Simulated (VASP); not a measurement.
Set up this calculation in VASP 6.6.1, as the native input.

```
Task                            : G0W0 quasiparticle levels
Functional                      : PBE
Potentials or basis             : VASP PAW PBE potentials, release 64 (Pb_d_GW, S_GW)
Cutoff                          : 500 eV
k mesh                          : 4 × 4 × 4
Occupations                     : gaussian, width 0.01 eV
Spin                            : no spin polarisation
Dipole correction               : no
GW scheme                       : G0W0
GW iterations                   : 1
Cutoff of the response function : 100
Frequency points                : 48
Empty bands                     : 150
Further INCAR settings          : ALGO = EVGW0; EDIFF = 1e-08; NBANDS = 161
```

PbS:

```xyz
2
Lattice="2.1005 1.2127 3.4302 -2.1005 1.2127 3.4302 0.0000 -2.4255 3.4302" Properties=species:S:1:pos:R:3 pbc="T T T"
Pb    0.0000    0.0000   10.0657
S     0.0000    0.0000    4.9133
```

These files were run (other wordings do the same):

POSCAR

```
PbS
1.0
    2.1005109573      1.2127305666      3.4301898177
   -2.1005109573      1.2127305666      3.4301898177
    0.0000000000     -2.4254611333      3.4301898176
Pb S
1 1
Direct
    0.9781436759      0.9781436759      0.9781436759
    0.4774576541      0.4774576541      0.4774576541
```

INCAR.step1

```
SYSTEM = PbS
ALGO     = Normal         ! electronic algorithm
EDIFF    = 1E-8           ! SCF threshold, eV
ENCUT    = 500            ! plane-wave cutoff, eV
GGA      = PE             ! functional
ISMEAR   = 0              ! smearing method
LASPH    = .True.         ! aspherical terms in the spheres
LCHARG   = .False.        ! write CHGCAR
LREAL    = .False.        ! projectors in reciprocal space
LWAVE    = .True.         ! write WAVECAR
NELM     = 60             ! most SCF steps
PREC     = Accurate       ! precision mode
SIGMA    = 0.01           ! smearing width, eV
```

INCAR.step2

```
SYSTEM = PbS
ALGO     = Exact          ! electronic algorithm
EDIFF    = 1E-8           ! SCF threshold, eV
ENCUT    = 500            ! plane-wave cutoff, eV
GGA      = PE             ! functional
ISMEAR   = 0              ! smearing method
ISTART   = 1            
LASPH    = .True.         ! aspherical terms in the spheres
LCHARG   = .False.        ! write CHGCAR
LOPTICS  = .True.         ! frequency-dependent dielectric function
LREAL    = .False.        ! projectors in reciprocal space
LWAVE    = .True.         ! write WAVECAR
NBANDS   = 161            ! bands
NELM     = 1              ! most SCF steps
PREC     = Accurate       ! precision mode
SIGMA    = 0.01           ! smearing width, eV
```

INCAR.step3

```
SYSTEM = PbS
ALGO     = EVGW0          ! electronic algorithm
EDIFF    = 1E-8           ! SCF threshold, eV
ENCUT    = 500            ! plane-wave cutoff, eV
ENCUTGW  = 100.0          ! cutoff of the response function
GGA      = PE             ! functional
ISMEAR   = 0              ! smearing method
ISTART   = 1            
LASPH    = .True.         ! aspherical terms in the spheres
LCHARG   = .False.        ! write CHGCAR
LREAL    = .False.        ! projectors in reciprocal space
LWAVE    = .False.        ! write WAVECAR
NBANDS   = 161            ! bands
NBANDSGW = 19           
NELMGW   = 1            
NOMEGA   = 48             ! frequency points
PREC     = Accurate       ! precision mode
PRECFOCK = Fast         
SIGMA    = 0.01           ! smearing width, eV
```

KPOINTS

```
k-points
0
Gamma
  4 4 4
  0 0 0
```

Potentials or basis: VASP PAW PBE potentials, release 64 (Pb_d_GW, S_GW).

The run is started by

```console
$ cat potpaw_PBE.64/Pb_d_GW/POTCAR potpaw_PBE.64/S_GW/POTCAR > POTCAR
$ cp INCAR.step1 INCAR
$ mpirun -np 1 vasp_std > vasp.out
$ cp INCAR.step2 INCAR
$ mpirun -np 1 vasp_std > vasp.out
$ cp INCAR.step3 INCAR
$ mpirun -np 1 vasp_std > vasp.out
```

It gave:

```
Quasiparticle gap                                   : 1.28 eV
Least direct quasiparticle gap                      : 1.28 eV
Band gap of the starting levels on the mesh         : 0.38 eV
Least direct gap of the starting levels on the mesh : 0.38 eV
```

Caveat: the k points lie up to 0.46 Å⁻¹ apart; screening cutoff and mesh are small and nothing is extrapolated, so the quasiparticle values aren't converged; spin-orbit coupling is left out, which moves the levels of the heavy elements.

Run time: 12 min on 1 thread of Intel(R) Xeon(R) Platinum 8488C (Sapphire Rapids), with other jobs on the host, peak memory 0.76 GiB.

A second look at the settings:

The output of the VASP run above holds a warning:

```
Automatic setting of frequency mesh for GW failed. Frequency mesh
properly not suitable for determining QP energies. Consider
increasing number of kpoints.
```

The frequency grid, with NOMEGA = 48 and OMEGAMAX left to VASP, is too coarse for a Kohn–Sham gap of 0.38 eV. The warning speaks of k-points, but it appears when OMEGAMAX/NOMEGA is more than about half the Kohn–Sham gap, and a denser frequency grid ends it on the same k mesh.

The run was repeated with these lines in the INCAR, and nothing else changed:

```
NOMEGA = 176
OMEGAMAX = 30
```

The warning no longer appears. A third run, with NOMEGA = 272, tests whether that is enough.

|  | first run | second run | third run |
| --- | --- | --- | --- |
| quasiparticle gap (eV) | 1.28 | 0.60 | 0.59 |

The coarse grid made the gap 0.68 eV wider than the second run's. Refining further moves it by only 0.01 eV, so about 0.59 eV is the value to keep from these settings. The k mesh, the bands and the response cutoff are unchanged, so this says nothing about their convergence.

All runs used VASP 6.6.1, the later ones in a build with local bug fixes that don't change this comparison. The second took 11 min on one core of an Intel Xeon Platinum 8375C, on a shared host.
